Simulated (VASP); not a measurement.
# MgO (Periclase) (Fm-3m) in VASP: further runs, part 2 of 2

VASP 6.6.1. Earlier steps stand in the parts before.

**4. Relaxation of cell and atoms, r2SCAN+rVV10**

Input file POSCAR:

```
MgO
1.0
    0.0000000000      2.1085000000      2.1085000000
    2.1085000000      0.0000000000      2.1085000000
    2.1085000000      2.1085000000      0.0000000000
Mg O
1 1
Direct
    0.0000000000      0.0000000000      0.0000000000
    0.5000000000      0.5000000000      0.5000000000
```

Input file INCAR.step1:

```
SYSTEM = MgO
ALGO = Normal
EDIFF = 1E-4
ENCUT = 600
GGA = PE
ISMEAR = 0
LASPH = .True.
LCHARG = .False.
LREAL = .False.
LWAVE = .True.
NELM = 100
PREC = Accurate
SIGMA = 0.01
```

Input file INCAR.step2:

```
SYSTEM = MgO
ALGO = Normal
BPARAM = 11.95
CPARAM = 0.0093
EDIFF = 1E-6
EDIFFG = -0.01
ENCUT = 600
IBRION = 2
ISIF = 3
ISMEAR = 0
ISTART = 1
IVDW_NL = 2
LASPH = .True.
LCHARG = .False.
LMIXTAU = .True.
LREAL = .False.
LUSE_VDW = .True.
LWAVE = .False.
METAGGA = R2SCAN
NELM = 100
NSW = 80
PREC = Accurate
SIGMA = 0.01
```

Input file KPOINTS:

```
k-points
0
Gamma
  8 8 8
  0 0 0
```

Potentials or basis: VASP PAW PBE potentials, release 64 (Mg, O).

Command:

```
cat potpaw_PBE.64/Mg/POTCAR potpaw_PBE.64/O/POTCAR > POTCAR
cp INCAR.step1 INCAR
mpirun -np 1 vasp_std > vasp.out
cp INCAR.step2 INCAR
mpirun -np 1 vasp_std > vasp.out
```

OUTCAR:

```text
SYSTEM = MgO
   BPARAM = 11.95
   EDIFF = 1E-6
   EDIFFG = -0.01
   ENCUT = 600
   IBRION = 2
   ISIF = 3
   ISMEAR = 0
   ISTART = 1
   IVDW_NL = 2
   LASPH = .True.
   LREAL = .False.
   METAGGA = R2SCAN
   NELM = 100
   NSW = 80
   PREC = Accurate

 ion  position               nearest neighbor table
   1  0.000  0.000  0.000-   2 2.11   2 2.11   2 2.11   2 2.11   2 2.11   2 2.11
   2  0.500  0.500  0.500-   1 2.11   1 2.11   1 2.11   1 2.11   1 2.11   1 2.11

  LATTYP: Found a face centered cubic cell.
 ALAT       =     4.2170000000

  Lattice vectors:

 A1 = (   0.0000000000,   2.1085000000,   2.1085000000)
 A2 = (   2.1085000000,   0.0000000000,   2.1085000000)
 A3 = (   2.1085000000,   2.1085000000,   0.0000000000)

Analysis of symmetry for initial positions (statically):
=====================================================================
 Subroutine PRICEL returns:
 Original cell was already a primitive cell.

 Routine SETGRP: Setting up the symmetry group for a
 face centered cubic supercell.

 Subroutine GETGRP returns: Found 48 space group operations
 (whereof 48 operations were pure point group operations)
 out of a pool of 48 trial point group operations.

The static configuration has the point symmetry O_h .

Analysis of symmetry for dynamics (positions and initial velocities):
=====================================================================
 Subroutine PRICEL returns:
 Original cell was already a primitive cell.

 Routine SETGRP: Setting up the symmetry group for a
 face centered cubic supercell.

 Subroutine GETGRP returns: Found 48 space group operations
 (whereof 48 operations were pure point group operations)
 out of a pool of 48 trial point group operations.

The dynamic configuration has the point symmetry O_h .

 Subroutine INISYM returns: Found 48 space group operations
 (whereof 48 operations are pure point group operations),
 and found     1 'primitive' translations
[... 123 lines left out ...]
   IVDW_NL    =     2    kernel type
   BPARAM     =11.9500
   IVDW    =     0    specifies the selected vdW correction
   LEPSILON=     F    determine dielectric tensor
   LRPA    =     F    only Hartree local field effects (RPA)
 conjugate gradient relaxation of ions
 non-spin polarized calculation
 Gauss-broadening in eV      SIGMA  =   0.01
  energy-cutoff  :      600.00
  volume of cell :       18.75
 maximum number of plane-waves:       638
   NGX = 11   NGY = 11   NGZ = 11

--------------------------------------- Ionic step        1  -------------------------------------------

 number of electron       8.0000005 magnetization

 Free energy of the ion-electron system (eV)
  ---------------------------------------------------
  ext. energy  EPLUGINS =         0.00000000
  ---------------------------------------------------
  free energy    TOTEN  =       -15.88976547 eV

  energy without entropy =      -15.88976547  energy(sigma->0) =      -15.88976547

------------------------ aborting loop because EDIFF is reached ----------------------------------------

  FORCE on cell =-STRESS in cart. coord.  units (eV):
  Direction    XX          YY          ZZ          XY          YZ          ZX
  --------------------------------------------------------------------------------------
  -------------------------------------------------------------------------------------
  Total       -0.4464582     -0.4464582     -0.4464582     -0.0000000     -0.0000000      0.0000000
  in kB      -38.1540412    -38.1540412    -38.1540412     -0.0000000     -0.0000000      0.0000000
  external PRESSURE =     -38.1540412 kB  Pullay stress =       0.0000000 kB
[... 59 lines left out ...]
--------------------------------------- Ionic step        3  -------------------------------------------

 number of electron       8.0000003 magnetization

 Free energy of the ion-electron system (eV)
  ---------------------------------------------------
  ext. energy  EPLUGINS =         0.00000000
  ---------------------------------------------------
  free energy    TOTEN  =       -15.89497893 eV

  energy without entropy =      -15.89497893  energy(sigma->0) =      -15.89497893

 E-fermi :   2.9725     XC(G=0): -11.7359

 val. band max:        2.9084702426   @ k =   0.0000   0.0000   0.0000
 cond. band min:       8.6721710618   @ k =   0.0000   0.0000   0.0000
 fundamental gap:      5.7637008192
 Fermi energy:         2.9724837735

 k-point     1 :       0.0000    0.0000    0.0000
  band No.  band energies     occupation
      1     -15.3970      2.00000
      2       2.9085      2.00000
      3       2.9085      2.00000
      4       2.9085      2.00000
      5       8.6722      0.00000
      6      19.8197      0.00000
      7      19.8197      0.00000
      8      19.8197      0.00000
[... 243 lines left out ...]
 k-point    24 :      -0.3750    0.2500    0.1250
  band No.  band energies     occupation
      1     -13.9450      2.00000
      2      -1.1812      2.00000
      3       0.9143      2.00000
      4       1.8725      2.00000
      5      13.6378      0.00000
      6      16.3974      0.00000
      7      17.7442      0.00000
      8      21.2287      0.00000

 [... further k-points ...]
[... 5 lines left out ...]
  --------------------------------------------------------------------------------------
  -------------------------------------------------------------------------------------
  Total        0.0009418      0.0009418      0.0009418      0.0000000      0.0000000      0.0000000
  in kB        0.0823716      0.0823716      0.0823716      0.0000000      0.0000000      0.0000000
  external PRESSURE =       0.0823716 kB  Pullay stress =       0.0000000 kB
[... 17 lines left out ...]
  FREE ENERGIE OF THE ION-ELECTRON SYSTEM (eV)
  ---------------------------------------------------
  free  energy   TOTEN  =       -15.8949789310 eV

  energy  without entropy=      -15.8949789310  energy(sigma->0) =      -15.89497893

 reached required accuracy - stopping structural energy minimisation
```

Run time: 83 s. Hardware: 1 thread of Intel Xeon Platinum 8375C at 2.90GHz (Ice Lake), shared host; peak memory 0.22 GiB.

Results:

| Item | Value |
| --- | --- |
| Free energy | -15.8950 eV |
| Relaxed volume | 9.16 Å³/atom |
| Relaxed cell | a = 2.959 Å, b = 2.959 Å, c = 2.959 Å, α = 60.00°, β = 60.00°, γ = 60.00° |
| Space group after relaxing (to 0.05 Å) | Fm-3m (No. 225) |
| Energy gained by relaxing | 2.6 meV/atom |
| Ionic steps | 3 |
| Pressure after relaxing | 0.0 GPa |
| Band gap on the k mesh | 5.76 eV, direct |

Step by step:
| step | energy change (eV) | largest force (eV/Å) | pressure (GPa) | volume (Å³) |
| --- | --- | --- | --- | --- |
| 1 | 0.0000 | 0.0000 | -3.82 | 18.75 |
| 2 | -0.0043 | 0.0000 | 1.66 | 18.15 |
| 3 | -0.0052 | 0.0000 | 0.01 | 18.32 |

Final structure:
```cif
data_structure
_symmetry_space_group_name_H-M 'P 1'
_symmetry_Int_Tables_number 1
_cell_length_a 2.9590
_cell_length_b 2.9590
_cell_length_c 2.9590
_cell_angle_alpha 60.000
_cell_angle_beta 60.000
_cell_angle_gamma 60.000
_cell_volume 18.32
loop_
_atom_site_label
_atom_site_type_symbol
_atom_site_fract_x
_atom_site_fract_y
_atom_site_fract_z
_atom_site_occupancy
Mg1 Mg 0.00000 0.00000 0.00000 1
O1 O 0.50000 0.50000 0.50000 1
```

Levels at points of the mesh, in eV from the valence-band top:
| k point | band 2 | band 3 | band 4 | band 5 | band 6 | band 7 |
| --- | --- | --- | --- | --- | --- | --- |
| (0.00, 0.00, 0.00) | 0.00 | 0.00 | 0.00 | 5.76 | 16.91 | 16.91 |
| (0.50, 0.00, 0.00) | -4.72 | -0.70 | -0.70 | 8.89 | 14.01 | 17.60 |
| (0.50, 0.50, 0.00) | -4.20 | -1.41 | -1.41 | 10.01 | 11.25 | 14.47 |

Caveat: the PAW data sets were made with another functional, which shifts forces and pressure a little.

**5. Single point, LDA**

This run uses another cell than the first one, of 8.99 Å³/atom, 0.959 times its volume.

Input file INCAR:

```
SYSTEM = MgO
PREC = Accurate
ENCUT = 600
EDIFF = 1E-6
ISMEAR = 0
SIGMA = 0.01
LREAL = .FALSE.
LASPH = .TRUE.
NELM = 120
ALGO = Normal
ISIF = 2
LWAVE = .FALSE.
LCHARG = .FALSE.
GGA = CA
NBANDS = 15
GGA_COMPAT = .FALSE.
```

Input file KPOINTS:

```
regular mesh
0
G
  8 8 8
  0 0 0
```

Input file POSCAR:

```
MgO
1.0
    0.0000000000      2.0796027768      2.0796027768
    2.0796027768      0.0000000000      2.0796027768
    2.0796027768      2.0796027768      0.0000000000
Mg O
1 1
Direct
    0.0000000000      0.0000000000      0.0000000000
    0.5000000000      0.5000000000      0.5000000000
```

Potentials or basis: VASP PAW LDA potentials, release 64 (Mg_sv, O).

Command:

```
cat potpaw_LDA.64/Mg_sv/POTCAR potpaw_LDA.64/O/POTCAR > POTCAR
mpirun -np 1 vasp_std > vasp.out
```

OUTCAR:

```text
SYSTEM = MgO
   PREC = Accurate
   ENCUT = 600
   EDIFF = 1E-6
   ISMEAR = 0
   LREAL = .FALSE.
   LASPH = .TRUE.
   NELM = 120
   ISIF = 2
   GGA = CA

 ion  position               nearest neighbor table
   1  0.000  0.000  0.000-   2 2.08   2 2.08   2 2.08   2 2.08   2 2.08   2 2.08
   2  0.500  0.500  0.500-   1 2.08   1 2.08   1 2.08   1 2.08   1 2.08   1 2.08

  LATTYP: Found a face centered cubic cell.
 ALAT       =     4.1592055536

  Lattice vectors:

 A1 = (   0.0000000000,   2.0796027768,   2.0796027768)
 A2 = (   2.0796027768,   0.0000000000,   2.0796027768)
 A3 = (   2.0796027768,   2.0796027768,   0.0000000000)

Analysis of symmetry for initial positions (statically):
=====================================================================
 Subroutine PRICEL returns:
 Original cell was already a primitive cell.

 Routine SETGRP: Setting up the symmetry group for a
 face centered cubic supercell.

 Subroutine GETGRP returns: Found 48 space group operations
 (whereof 48 operations were pure point group operations)
 out of a pool of 48 trial point group operations.

The static configuration has the point symmetry O_h .

Analysis of symmetry for dynamics (positions and initial velocities):
[... 179 lines left out ...]
     12      18.5962      0.00000
     13      22.7251      0.00000
     14      24.4042      0.00000
[... 401 lines left out ...]
      2     -35.8988      2.00000
      3     -35.8460      2.00000
      4     -35.8287      2.00000
      5     -12.6848      2.00000
      6      -1.3430      2.00000
      7       0.8168      2.00000
      8       1.8089      2.00000
      9      12.6342      0.00000
     10      15.2298      0.00000
     11      16.5170      0.00000
     12      19.9212      0.00000
     13      23.5614      0.00000
     14      25.1126      0.00000
     15      29.2830      0.00000

 [... further k-points ...]

------------------------ aborting loop because EDIFF is reached ----------------------------------------

  FORCE on cell =-STRESS in cart. coord.  units (eV):
  Direction    XX          YY          ZZ          XY          YZ          ZX
  --------------------------------------------------------------------------------------
  -------------------------------------------------------------------------------------
  Total        0.0438179      0.0438179      0.0438179      0.0000000      0.0000000      0.0000000
  in kB        3.9029361      3.9029361      3.9029361      0.0000000      0.0000000      0.0000000
  external PRESSURE =       3.9029361 kB  Pullay stress =       0.0000000 kB

 VOLUME and BASIS-vectors are now :
 -----------------------------------------------------------------------------
  energy-cutoff  :      600.00
  volume of cell :       17.99
      direct lattice vectors                 reciprocal lattice vectors
     0.000000000  2.079602777  2.079602777    -0.240430531  0.240430531  0.240430531
     2.079602777  0.000000000  2.079602777     0.240430531 -0.240430531  0.240430531
     2.079602777  2.079602777  0.000000000     0.240430531  0.240430531 -0.240430531

 POSITION                                       TOTAL-FORCE (eV/Angst)
 -----------------------------------------------------------------------------------
      0.00000      0.00000      0.00000         0.000000      0.000000     -0.000000
      2.07960      2.07960      2.07960        -0.000000     -0.000000      0.000000
 -----------------------------------------------------------------------------------
    total drift:                                0.000000     -0.000000     -0.000000

  FREE ENERGIE OF THE ION-ELECTRON SYSTEM (eV)
  ---------------------------------------------------
  free  energy   TOTEN  =       -13.2455755756 eV

  energy  without entropy=      -13.2455755756  energy(sigma->0) =      -13.24557558
```

OSZICAR:

```text
N       E                     dE             d eps       ncg     rms          rms(c)
DAV:   1     0.135487010470E+03    0.13549E+03   -0.11186E+04   870   0.141E+03
DAV:   2    -0.104459786895E+02   -0.14593E+03   -0.13928E+03  1045   0.385E+02
DAV:   3    -0.148197145261E+02   -0.43737E+01   -0.43587E+01  1124   0.666E+01
DAV:   4    -0.148688783402E+02   -0.49164E-01   -0.49159E-01   982   0.729E+00
DAV:   5    -0.148695933580E+02   -0.71502E-03   -0.71502E-03  1129   0.709E-01    0.843E+00
DAV:   6    -0.133057807102E+02    0.15638E+01   -0.24225E+00   919   0.149E+01    0.270E+00
DAV:   7    -0.132725335713E+02    0.33247E-01   -0.12678E-01  1059   0.299E+00    0.163E+00
DAV:   8    -0.132466050366E+02    0.25929E-01   -0.40912E-02  1073   0.193E+00    0.328E-01
DAV:   9    -0.132455384060E+02    0.10666E-02   -0.30941E-03   968   0.488E-01    0.741E-02
DAV:  10    -0.132455837449E+02   -0.45339E-04   -0.13075E-04  1108   0.130E-01    0.402E-02
DAV:  11    -0.132455756276E+02    0.81173E-05   -0.15058E-05  1003   0.394E-02    0.457E-03
DAV:  12    -0.132455755756E+02    0.52004E-07   -0.11757E-07   589   0.496E-03
   1 F= -.13245576E+02 E0= -.13245576E+02  d E =-.463062-113
```

Run time: 10 s. Hardware: 1 thread of AMD EPYC 7R43 (Zen 3), shared host; peak memory 0.09 GiB.

What came out:

- Free energy: -13.2456 eV
- Pressure: 0.4 GPa
- Band gap on the k mesh: 5.06 eV, direct

Caveat: the cutoff is under 1.25 times the usual one of these potentials, so pressure, stress and relaxed cells hold a basis-set (Pulay) error.

**6. Summary**

| task | level | potentials or basis | cell | second run | gap on the mesh (eV) | pressure (GPa) | relaxed volume (Å³/atom) |
| --- | --- | --- | --- | --- | --- | --- | --- |
| relaxation of cell and atoms | LDA | VASP PAW LDA potentials, release 64 (Mg, O) | relaxed from a = 2.982 Å, angles 60.0°, 2 atoms | - | 5.16 | 0.0 | 8.89 |
| relaxation of cell and atoms | PBEsol | VASP PAW PBE potentials, release 64 (Mg, O) | relaxed from a = 2.982 Å, angles 60.0°, 2 atoms | - | 4.67 | 0.0 | 9.31 |
| relaxation of cell and atoms | r2SCAN+rVV10 | VASP PAW PBE potentials, release 64 (Mg, O) | relaxed from a = 2.982 Å, angles 60.0°, 2 atoms | - | 5.76 | 0.0 | 9.16 |
| single point | LDA | VASP PAW LDA potentials, release 64 (Mg_sv, O) | a = 2.941 Å, angles 60.0°, 2 atoms | valence_matched | 5.06 | 0.4 | - |

Alike in all rows: no spin polarisation; k mesh 8 × 8 × 8; cutoff (eV) 600; smearing gaussian 0.01 eV.

Caveats: the PAW data sets were made with another functional, which shifts forces and pressure a little (some runs); the cutoff is under 1.25 times the usual one of these potentials, so pressure, stress and relaxed cells hold a basis-set (Pulay) error (some runs).

Total energies depend on the potentials used, so only differences within one code and one set of settings carry meaning.

**7. How close it comes**

Step 5. Measured gap of MgO: 7.83 eV (quoted in “Electronic structure of alkaline earth and post-transition metal oxides”, 2009, arxiv:0908.1581). This calculation gives 5.06 eV (-2.77 eV). The value is that of LDA, without temperature or zero-point motion. Semilocal functionals fall short of measured gaps as a rule.

Follow-up:

There is a fault in the input of one of the VASP runs behind these results (MgO, LDA, 8×8×8 mesh, Mg_sv). ENCUT = 600 eV leaves little margin over the default cutoff (ENMAX) of the Mg_sv potential. An incomplete basis shows most in the stress, where it acts as a false pressure (Pulay stress), and so also in a relaxed cell. The usual choice for stresses is about 1.3 times the largest ENMAX.

So the calculation was run again with this line in the INCAR, all else as before:

```
ENCUT = 650
```

|  | first run | second run |
| --- | --- | --- |
| pressure (GPa) | 0.39 | 0.00 |
| gap on the k mesh (eV) | 5.06 | 5.06 |

With the change the pressure falls by 0.39 GPa. As far as this setting goes, the second run's values are the better ones. The other settings and the input cell are as before, and weren't tested.

Both runs used VASP 6.6.1, the later one in a build with local bug fixes that don't change this comparison. The second took 3.4 s on one core of an Intel Xeon 6975P-C, on a shared host.
